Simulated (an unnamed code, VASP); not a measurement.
# TiTe2 in two plane-wave programs, part 2 of 2

Wanted: the spread between two codes on one cell, functional and k mesh. The cell is taken from a series of runs on this material, whose earlier steps may have relaxed, scaled, displaced or heated it; both programs get it as it stands.

VASP 6.6.1 and the unnamed code.

So far: Starting point; VASP: zone-centre phonons, PBE, pair 1.

**3. The unnamed code: zone-centre phonons, PBE, pair 1**

Level of this step: the unnamed code beside VASP: Kohn-Sham DFT, plane waves, PBE (unnamed code).

The unnamed code runs on its PAW soft_1 files.

The same cell, functional, mesh and smearing now go to the unnamed code, which takes its cutoff from its data sets.

File input.yaml:

```yaml
crystal:
  lattice:
    - [3.7478685862, 0.0, 0.0]
    - [-1.8739342931, 3.375579382, 0.0]
    - [0.0, 0.0, 31.0]
  atoms:
    - { symbol: Ti, position: [0.3355071023, 0.6710142046, 0.3225806452] }
    - { symbol: Te, position: [0.6655797822, 0.3311595643, 0.379533798] }
    - { symbol: Te, position: [0.6655797822, 0.3311595643, 0.2656274924] }
  periodic: [true, true, false]
kpoints:
  mp_grid: { grid: [12, 12, 1] }
hamiltonian:
  xc: pbe
  pseudopotentials: { kind: paw, paw: { folder: soft_1 } }
scf:
  occupations: { method: gaussian, width: 0.01 }
output:
  eigenvalues: true
phonons:
  method: dfpt
```

Launch:

```console
> dft run input.yaml --threads 4 --pin off --max-ram 16384MiB --backend cpu --events-out ev --progress --plain --runs-dir out
```

Numbers of over 12 decimals in the logs are rounded to 6 here.

The program printed:

```text
Warning: crystal.symmetry: narrowed to the stabiliser of the run's FFT grids — unitary ops 4 → 2. A phonons.method: dfpt run fills in the rows of the dynamical matrix that it does not solve by its symmetry operations, which is exact only for operations that map its FFT grids onto themselves: filled in by any other, the frequencies could depend on the order in which like atoms are typed, or, by more than the grids' own error, on where the crystal sits among the grids' points. Excluded: 2 operations. The run can therefore solve more perturbations, solve them on more k-points, or both, and cost more. [rest of the remark cut]
Engine: dft, aarch64-unknown-linux-gnu
Pseudopotentials: kind: paw
Pseudopotential: Ti, paw, valence charge 12, recommended cutoff 420 eV (normal), soft_1/Ti.paw
Pseudopotential: Te, paw, valence charge 16, recommended cutoff 420 eV (normal), soft_1/Te.paw
Functional definition: PBE
  parameter kappa = 0.804
  parameter beta = 0.066725
  exchange = pbe_x(kappa = kappa, mu = beta*pi^2/3)
  correlation = pbe_c(beta = beta)
Crystal: 3 atoms, lattice volume = 392.188 Å³
Basis set: ecut = 420 eV, 7695 PW (Γ), exchange–correlation on 54×54×432 points (8 copies of the dense FFT grid, shifted against one another)
Bands: 27, of which v1, the nominal top of the filled ones, is band 22 counted from 1 (21 counted from 0)
Symmetry: 4 space group operations
k-points: 43 of 144 (irreducible under 2 space group operations, time reversal used)
Non-local potential: Ti, projectors of the file, l = 0: 3, l = 1: 2, l = 2: 3, l = 3: 1
Non-local potential: Te, projectors of the file, l = 0: 2, l = 1: 2, l = 2: 2, l = 3: 1
PAW form: soft (Blöchl's): semilocal exchange-correlation on the pseudo side does not see the compensation charge
PAW one-centre angular grid: Ti, 590 points (default); XC on 64 Gauss nodes
PAW one-centre angular grid: Te, 590 points (default); XC on 64 Gauss nodes
Initial density: superposition of atomic densities (neutral atoms: chi_scale 0, normalization atom)
Initial wavefunctions: pseudopotential atomic-orbital guess
Functional: x = pbe(κ = 0.804, μ = 0.219515), c = pbe(β = 0.066725)
iter 1 solved again at ethr=2.48e-3 eV; its pass at ethr=3.10e-3 eV (dr2=1.09e0 eV) is discarded
SCF iter   1: F=—  HF=-16461.728788 eV  |F-HF|=—  |Δ(HF+E_count)|=         —  Δρ=1.50e-2  dr2=1.09e0  ethr=2.48e-3  ⟨swp⟩=1.5  Hψ=9921  notcnv=0
preconditioner: auto → Resta (q_TF=auto, 1.895 Å⁻¹)  ε∞=2.5  [insulator: Δε(μ)=0.171 eV  Ē_g=6.060 eV  σ=0.010 eV  W_gap=1.00  n_scr=24 (ndim 8)  ℏωp=7.5 eV  f_vac=0.746  D(μ)=0.00/eV (n_scr^D=0)  ε∞_Penn≈2.5  vacuum switching on, ρ_ref=2.7e-3 e/Å³]
SCF iter   2: F=—  HF=-16461.523559 eV  |F-HF|=—  |Δ(HF+E_count)|=   2.05e-1  Δρ=7.14e-3  dr2=1.88e-1  ethr=2.48e-3  ⟨swp⟩=3.1  Hψ=2146  notcnv=0
SCF iter   3: F=—  HF=-16461.583353 eV  |F-HF|=—  |Δ(HF+E_count)|=   5.98e-2  Δρ=9.31e-3  dr2=7.50e-1  ethr=4.27e-4  ⟨swp⟩=4.2  Hψ=2284  notcnv=0  defer=4  recentre
SCF iter   4: F=—  HF=-16461.515989 eV  |F-HF|=—  |Δ(HF+E_count)|=   6.74e-2  Δρ=3.00e-3  dr2=5.08e-2  ethr=4.27e-4  ⟨swp⟩=4.2  Hψ=2471  notcnv=0  defer=41
SCF iter   5: F=—  HF=-16461.513222 eV  |F-HF|=—  |Δ(HF+E_count)|=   2.77e-3  Δρ=4.08e-4  dr2=6.47e-4  ethr=1.15e-4  ⟨swp⟩=2.9  Hψ=1715  notcnv=0  defer=43
SCF iter   6: F=—  HF=-16461.513433 eV  |F-HF|=—  |Δ(HF+E_count)|=   2.12e-4  Δρ=2.37e-4  dr2=4.92e-4  ethr=1.47e-6  ⟨swp⟩=3.8  Hψ=2667  notcnv=0  defer=43
SCF iter   7: F=—  HF=-16461.513405 eV  |F-HF|=—  |Δ(HF+E_count)|=   2.88e-5  Δρ=6.39e-5  dr2=3.21e-5  ethr=1.12e-6  ⟨swp⟩=2.2  Hψ=1349  notcnv=0  defer=43
SCF iter   8: F=—  HF=-16461.513400 eV  |F-HF|=—  |Δ(HF+E_count)|=   4.99e-6  Δρ=1.11e-5  dr2=1.02e-6  ethr=7.30e-8  ⟨swp⟩=2.7  Hψ=1581  notcnv=0  defer=43
SCF iter   9: F=—  HF=-16461.513462 eV  |F-HF|=—  |Δ(HF+E_count)|=   6.23e-5  Δρ=2.29e-6  dr2=2.45e-8  ethr=2.32e-9  ⟨swp⟩=2.9  Hψ=2096  notcnv=0  defer=43
SCF iter  10: F=—  HF=-16461.513462 eV  |F-HF|=—  |Δ(HF+E_count)|=   1.68e-9  Δρ=1.25e-6  dr2=2.25e-8  ethr=5.56e-11  ⟨swp⟩=3.4  Hψ=2421  notcnv=0  defer=43
SCF iter  11: F=—  HF=-16461.513462 eV  |F-HF|=—  |Δ(HF+E_count)|=   2.22e-9  Δρ=5.05e-7  dr2=3.88e-9  ethr=5.12e-11  ⟨swp⟩=2.1  Hψ=1453  notcnv=0  defer=43
SCF iter  12: F=—  HF=-16461.513462 eV  |F-HF|=—  |Δ(HF+E_count)|=  3.06e-10  Δρ=1.19e-7  dr2=1.97e-10  ethr=8.82e-12  ⟨swp⟩=2.4  Hψ=1529  notcnv=0  defer=43
SCF iter  13: F=—  HF=-16461.513462 eV  |F-HF|=—  |Δ(HF+E_count)|=  4.00e-11  Δρ=7.41e-8  dr2=3.69e-11  ethr=1.00e-12  ⟨swp⟩=2.4  Hψ=1732  notcnv=0  defer=43
SCF iter  14: F=-16461.513462 eV  HF=-16461.513462 eV  |F-HF|=7.28e-11  |Δ(HF+E_count)|=  7.28e-12  Δρ=1.28e-8  dr2=8.91e-13  ethr=1.00e-12  ⟨swp⟩=18.0  Hψ=7519  notcnv=0
SCF 1 converged in 14 iterations: F = -16461.513462 eV  dr2 = 8.91e-13
  greatest PAW one-centre occupation: 0.999 electrons in one spin orbital (limit 2), on the Ti atom at site 0 (counted from 0), in its partial waves of l = 0
DFPT response loops at Γ: preconditioner auto → none (the input reference at scf.mixing.eps_inf says where Resta's filter doesn't serve); β = 0.50; Broyden in place of MSR1
SCF converged after 14 iterations
Free energy (F): -16461.513462 eV
Harris-Foulkes:  -16461.513462 eV  (|F-HF|=7.28e-11)
Internal energy: -16461.513462 eV  (E = F + TS)
E sigma→0 (E₀):  -16461.513462 eV
Fermi energy:    -5.291949 eV
--- Per-component energies (eV) ---
  E_band       = -1333.523168
  E_kinetic    = 622.378231
  E_local      = -86225.696804  (includes V_loc(G=0)·N_el)
  E_nonlocal   = 193.326565
  E_hartree    = 42695.568231
  E_xc         = -359.581832
  E_vxc        = -347.279080  (∫ρ·V_xc dr)
  E_paw        = -10385.662262  (= ΣΔE_a)
  E_vpaw       = -967.388760  (= ΣTr[D̂ρ^β])
  E_aug_tail   = 0.000107  (compensation charges beyond the density's cutoff)
  E_ewald      = 36998.154302
  E_smearing   = -0.000000  (= −TS)
  E_closure    = 0.000000  (closes the sum)
  Σ components = -16461.513462   (vs F -16461.513462, Δ=0.00e0)
--- Band table (eV; the first three rows and the last of 43) ---
  k-point 0: bands = [... 18 lower, -6.1237, -6.1143, -5.5806, -5.3875, -4.4374, -2.8056, -2.7369, -2.6680, ... 1 higher]
  k-point 1: bands = [... 18 lower, -6.2185, -6.0836, -5.6327, -5.4810, -4.4896, -3.0257, -3.0154, -2.6108, ... 1 higher]
  k-point 2: bands = [... 18 lower, -6.5669, -5.9981, -5.7870, -5.7114, -4.6705, -3.3659, -3.2568, -2.9212, ... 1 higher]
  k-point 42: bands = [... 18 lower, -7.8675, -7.3589, -7.2155, -5.8284, -4.8663, -3.6642, -3.5299, -3.0860, ... 1 higher]
--- Phonons (Γ-DFPT): 9 representative perturbations + reference, on 43 of 144 k-points (Σ response iterations 40) ---
  ASR residual: 6.990e-5 → 0.000e0 eV/Å²; symmetrization residual: 4.547e-5 eV/Å²
  The last average, over the group as it would stand without the narrowing to the FFT grids, took up to 5.052e-6 eV/Å² of the zone centre's force constants
  ASR residual per site (eV/Å²): 6.99e-5 4.47e-5 3.47e-5
  Γ frequencies (cm⁻¹): 0.00 0.00 0.00 48.41 54.25 145.66 184.17 197.76 241.66
  non-analytic LO–TO correction: not included (Born effective charges unavailable; polar crystals: no LO–TO splitting at Γ)
```

Elapsed: 2.4 min, on 4 threads of Arm Neoverse V1, shared host; peak memory 1.8 GiB.

In the SCF lines HF is the Harris–Foulkes energy and dr2 the Hartree energy of the density residual, in eV; the loop may stop once dr2 is under the threshold and the program's other checks hold. Hψ counts applications of the Hamiltonian.

**4. Differences**

Known differences besides the potentials themselves: the unnamed code cuts the interaction across the vacuum, VASP repeats the sheet with a dipole correction (LDIPOL); the data sets hold 44 valence electrons in the unnamed code (on its PAW soft_1 files) and 24 in VASP; the cutoff is 420 eV in the unnamed code and 500 eV in VASP. Total energies have different zeros and are not compared.

Both answers:

```
                              quantity  unnamed  VASP  difference
frequency 9 of the sorted lists (cm⁻¹)   241.7  369.9      -128.3
```

That frequency is where the two lists differ most. Here are all the zone-centre modes by rising frequency (cm⁻¹; imaginary ones negative). Three are rigid translations and should lie at zero:

```
program                                                     modes
 unnamed    0.0, 0.0, 0.0, 48.4, 54.2, 145.7, 184.2, 197.8, 241.7
   VASP  -98.6, -0.2, 0.0, 48.1, 54.1, 145.9, 184.4, 197.5, 369.9
```

Not compared: the zone-centre modes one by one (VASP has an acoustic mode far from zero). Where the cell holds vacuum, a pressure given here is an average over it and none of the material.

**5. VASP: zone-centre phonons, PBE, pair 2**

Second derivatives magnify differences that forces hide, and they need a tight electronic threshold.

File INCAR:

```
SYSTEM = TiTe2
PREC = Accurate
ENCUT = 500
EDIFF = 1E-08
NELM = 120
ISMEAR = 0
SIGMA = 0.01
LREAL = .FALSE.
ALGO = Normal
GGA = PE
NBANDS = 18
LASPH = .TRUE.
LORBIT = 11
LWAVE = .FALSE.
LCHARG = .FALSE.
ISIF = 2
LDIPOL = .TRUE.
IDIPOL = 3
DIPOL = 0.5 0.5 0.323
LVHAR = .TRUE.
IBRION = 8
GGA_COMPAT = .FALSE.
EFERMI = MIDGAP
NELMDL = -8
KPAR = 2
```

File POSCAR:

```
TiTe2
1.0
    3.9352620156      0.0000000000      0.0000000000
   -1.9676310078      3.2457494057      0.0000000000
    0.0000000000      0.0000000000     31.0000000000
Ti Te
1 2
Direct
    0.3301550220      0.6603100440      0.3225806452
    0.6682558223      0.3365116446      0.3793706326
    0.6682558223      0.3365116446      0.2657906578
```

File KPOINTS:

```
Automatic mesh
0
Gamma
12 12 1
0 0 0
```

PAW data sets: Ti_sv and Te (PBE family, release 64).

Launch:

```console
> mpirun -np 2 vasp_std
```

The program printed:

```text
[... set-up lines as in an earlier step ...]
 entering main loop
       N       E                     dE             d eps       ncg     rms          rms(c)
DAV:   1     0.145061033803E+03    0.14506E+03   -0.97899E+03  1900   0.927E+02
DAV:   2     0.120950204214E+01   -0.14385E+03   -0.14141E+03  2076   0.216E+02
DAV:   3    -0.172483901905E+02   -0.18458E+02   -0.18402E+02  2854   0.704E+01
DAV:   4    -0.183083892852E+02   -0.10600E+01   -0.10552E+01  2154   0.165E+01
[...]
DAV:  30    -0.158327139407E+02   -0.10316E-06   -0.23080E-10  1346   0.174E-04    0.747E-05
DAV:  31    -0.158327139903E+02   -0.49612E-07    0.69579E-10   978   0.872E-05    0.517E-05
DAV:  32    -0.158327139976E+02   -0.72691E-08    0.89280E-10   902   0.504E-05
   1 F= -.15832714E+02 E0= -.15832714E+02  d E =-.838010E-63
 Linear response reoptimize wavefunctions to high precision
DAV:   1    -0.158327140050E+02   -0.74497E-08    0.89514E-10  1192   0.309E-05
DAV:   2    -0.158327140050E+02    0.30923E-10    0.95128E-10   914   0.125E-05
 Linear response DOF=           6
 Linear response progress:
[...]
RMM:  15    -0.421602514334E-01   -0.10514E-07    0.67164E-08  3783   0.663E-05    0.914E-06
RMM:  16    -0.421602383898E-01    0.13044E-07   -0.65441E-08  4046   0.362E-05    0.539E-06
RMM:  17    -0.421602480321E-01   -0.96423E-08    0.23704E-08  3731   0.261E-05    0.296E-06
 first order change of Fermi-energy   0.43784E+00
 force on displaced ion       2 direction 2 :  -0.000  -1.773  -0.278
 Linear response progress:
  Degree of freedom:   6/  6
       N       E                     dE             d eps       ncg     rms          rms(c)
RMM:   1    -0.104518397927E+00   -0.10452E+00   -0.82292E-02  3342   0.204E+00
RMM:   2    -0.774858953523E-01    0.27033E-01   -0.16077E-02  3276   0.521E-01    0.256E-01
RMM:   3    -0.744113971597E-01    0.30745E-02   -0.14993E-02  3208   0.438E-01    0.202E-01
RMM:   4    -0.723859914439E-01    0.20254E-02   -0.20374E-03  2861   0.285E-01    0.889E-02
[...]
RMM:  23    -0.726315634354E-01   -0.38572E-07   -0.42200E-08  3889   0.798E-06    0.192E-06
RMM:  24    -0.726316039819E-01   -0.40547E-07   -0.17004E-08  3554   0.581E-06    0.117E-06
RMM:  25    -0.726316093491E-01   -0.53672E-08   -0.98271E-09  3213   0.296E-06    0.592E-07
 first order change of Fermi-energy   0.63794E+00
 force on displaced ion       2 direction 3 :  -0.000  -0.257  -3.422
 Linear response finished
```

OUTCAR, selected parts (step 5):

```text
  Total       -1.9471654     -0.7076600      0.0399945      0.0000000      0.0000000      0.0000000
  in kB       -7.8788547     -2.8634190      0.1618307      0.0000000      0.0000000      0.0000000
  external PRESSURE =      -3.5268143 kB  Pullay stress =       0.0000000 kB

 POSITION                                       TOTAL-FORCE (eV/Angst)
 -----------------------------------------------------------------------------------
      0.00000      2.14320     10.00000        -0.000000     -0.001919      0.000000
      1.96763      1.09223     11.76049         0.000000      0.000959      0.014897
      1.96763      1.09223      8.23951         0.000000      0.000959     -0.014897
 -----------------------------------------------------------------------------------
    total drift:                                0.000006      0.000515     -0.000053

[... 1 part as in an earlier step ...]

[... 1 further part left out ...]
```

**6. The unnamed code: zone-centre phonons, PBE, pair 2**

The same cell, functional, mesh and smearing now go to the unnamed code, which takes its cutoff from its data sets.

The cell is taken from a series of runs on this material, whose earlier steps may have relaxed, scaled, displaced or heated it; both programs get it as it stands.

input.yaml, the sections that differ from step 3:

```yaml
crystal:
  lattice:
    - [3.9352620156, 0.0, 0.0]
    - [-1.9676310078, 3.2457494057, 0.0]
    - [0.0, 0.0, 31.0]
  atoms:
    - { symbol: Ti, position: [0.330155022, 0.660310044, 0.3225806452] }
    - { symbol: Te, position: [0.6682558223, 0.3365116446, 0.3793706326] }
    - { symbol: Te, position: [0.6682558223, 0.3365116446, 0.2657906578] }
  periodic: [true, true, false]
# kpoints, hamiltonian, scf, output, phonons: as in step 3
```

Launch:

```console
> dft run input.yaml --threads 4 --pin off --max-ram 16384MiB --backend cpu --events-out ev --progress --plain --runs-dir out
```

The program printed:

```text
[...]
Crystal: 3 atoms, lattice volume = 395.959 Å³
Basis set: ecut = 420 eV, 7795 PW (Γ), exchange–correlation on 54×54×432 points (8 copies of the dense FFT grid, shifted against one another)
Bands: 27, of which v1, the nominal top of the filled ones, is band 22 counted from 1 (21 counted from 0)
Symmetry: 4 space group operations
[...]
k-point 2: bands = [... 18 lower, -6.4331, -6.3266, -6.0353, -5.6521, -4.6060, -3.3175, -3.2458, -3.2219, ... 1 higher]
  k-point 42: bands = [... 18 lower, -7.9490, -7.4592, -7.1960, -5.9217, -4.7934, -3.9086, -3.5377, -3.0611, ... 1 higher]
[...]
ASR residual: 2.859e-5 → 0.000e0 eV/Å²; symmetrization residual: 3.738e-5 eV/Å²
[...]
ASR residual per site (eV/Å²): 2.86e-5 2.60e-5 2.59e-5
  Γ frequencies (cm⁻¹): 0.00 0.00 0.00 45.36 53.45 145.12 186.59 197.27 237.85
[...]
[key lines of the parts left out:]
SCF converged after 13 iterations
Free energy (F): -16461.497332 eV
Fermi energy:    -5.294928 eV
```

Run time: 2.5 min. Hardware: 4 threads of Arm Neoverse V1, shared host; peak memory 1.9 GiB.

**7. Side by side**

What differs besides the data sets and the points named for the pairs above, as far as they apply: the data sets hold 44 valence electrons in the unnamed code (on its PAW soft_1 files) and 24 in VASP. Total energies have different zeros and are not compared.

Both answers:

```
                              quantity  unnamed  VASP  difference
frequency 9 of the sorted lists (cm⁻¹)   237.8  366.4      -128.5
```

That frequency is where the two lists differ most. Here are all the zone-centre modes by rising frequency (cm⁻¹; imaginary ones negative). Three are rigid translations and should lie at zero:

```
program                                                      modes
 unnamed     0.0, 0.0, 0.0, 45.4, 53.5, 145.1, 186.6, 197.3, 237.8
   VASP  -98.6, -0.1, -0.1, 45.4, 53.1, 145.3, 186.6, 197.5, 366.4
```

Not compared: the zone-centre modes one by one (VASP has an acoustic mode far from zero). Where the cell holds vacuum, a pressure given here is an average over it and none of the material.

**8. Summary of results**

```json
{"difference in frequency 9 of the sorted lists (zone-centre phonons, PBE, pair 1)": "-128 cm⁻¹", "difference in frequency 9 of the sorted lists (zone-centre phonons, PBE, pair 2)": "-129 cm⁻¹"}
```

In words: The difference in frequency 9 of the sorted lists is -128 cm⁻¹ (zone-centre phonons, PBE, pair 1). The data sets hold unlike numbers of valence electrons (44 in the unnamed code and 24 in VASP), so part of the differences may come from the potentials. What causes the difference of the zone-centre phonons, PBE, pair 1 pair stays open here. What causes the difference of the zone-centre phonons, PBE, pair 2 pair stays open here. How closely two codes agree says nothing of how well the functional describes the real material.

**A fault in the set-up: the dipole correction in a response run**

The input of VASP's phonon run in step 5 combines linear response (IBRION = 8) with the dipole correction (LDIPOL). VASP doesn't warn of that, but in this version the combination can spoil the modes that move atoms along the normal. The modes show it: a free slab can be moved in any direction at no cost, so three of them must be zero, yet only two lie within 10 cm⁻¹ of zero.

The rerun leaves the dipole correction out. Changes to INCAR:

```diff
-LDIPOL = .TRUE.
-IDIPOL = 3
-DIPOL = 0.5 0.5 0.323
-LVHAR = .TRUE.
-KPAR = 2
+KPAR = 16
```

KPAR shares the k points among the ranks. The runs side by side:

| run | LDIPOL |
| --- | --- |
| first run | on |
| rerun | off |
| finite displacements | on |

The modes in cm⁻¹, with imaginary ones negative and each column sorted, so that a row need not be the same vibration throughout:

| no. | first run | rerun | finite displacements | unnamed code, unchanged |
| --- | --- | --- | --- | --- |
| 1 | -98.6 | -0.1 | -0.1 | 0.0 |
| 2 | -0.1 | -0.1 | 0.0 | 0.0 |
| 3 | -0.1 | -0.1 | 0.0 | 0.0 |
| 4 | 45.4 | 45.0 | 44.9 | 45.4 |
| 5 | 53.1 | 53.1 | 53.1 | 53.5 |
| 6 | 145.3 | 145.3 | 145.3 | 145.1 |
| 7 | 186.6 | 186.6 | 186.8 | 186.6 |
| 8 | 197.5 | 197.4 | 197.4 | 197.3 |
| 9 | 366.4 | 238.2 | 237.4 | 237.8 |

Finite displacements (IBRION = 6) are an independent check, and do work with the dipole correction. Row by row, the rerun and that check differ by at most 0.8 cm⁻¹. The first run was on 2 MPI ranks of Intel Xeon 6975P-C (Granite Rapids), shared host. The new runs used another build of VASP 6.6.1, on 16 MPI ranks of AMD EPYC (Zen 3) in a virtual machine, shared host.

Other runs of this study shared this setting, and were rerun too (modes are numbered from the lowest):

| run | quantity | first | rerun |
| --- | --- | --- | --- |
| PBE phonon run, first cell vector 3.748 Å | mode 1 (cm⁻¹) | -98.6 | -0.2 |
|  | mode 9 (cm⁻¹) | 369.9 | 242.2 |

Row by row, the first run and the rerun differ most at no. 1 (-98.6 against -0.1 cm⁻¹) and no. 9 (366.4 against 238.2 cm⁻¹). Row by row, the rerun and the unnamed code differ by at most 0.4 cm⁻¹. The new values replace the first ones. The other numbers above are still those of the first settings.

[Lines on the potential files, build, host, timing and source positions are cut from VASP's logs without a mark.]

[Logs are printed without paths, hosts, clocks, repeated set-up lines and the standing remarks that a program may print on its own settings, such as how far it seeks lower states.]

[Hosts, paths, dates, database ids (printed as entryN), source tags and the programs' standing remarks are cut or masked in the printed files.]

[VASP runs that did not converge can be left out without a line of their own.]
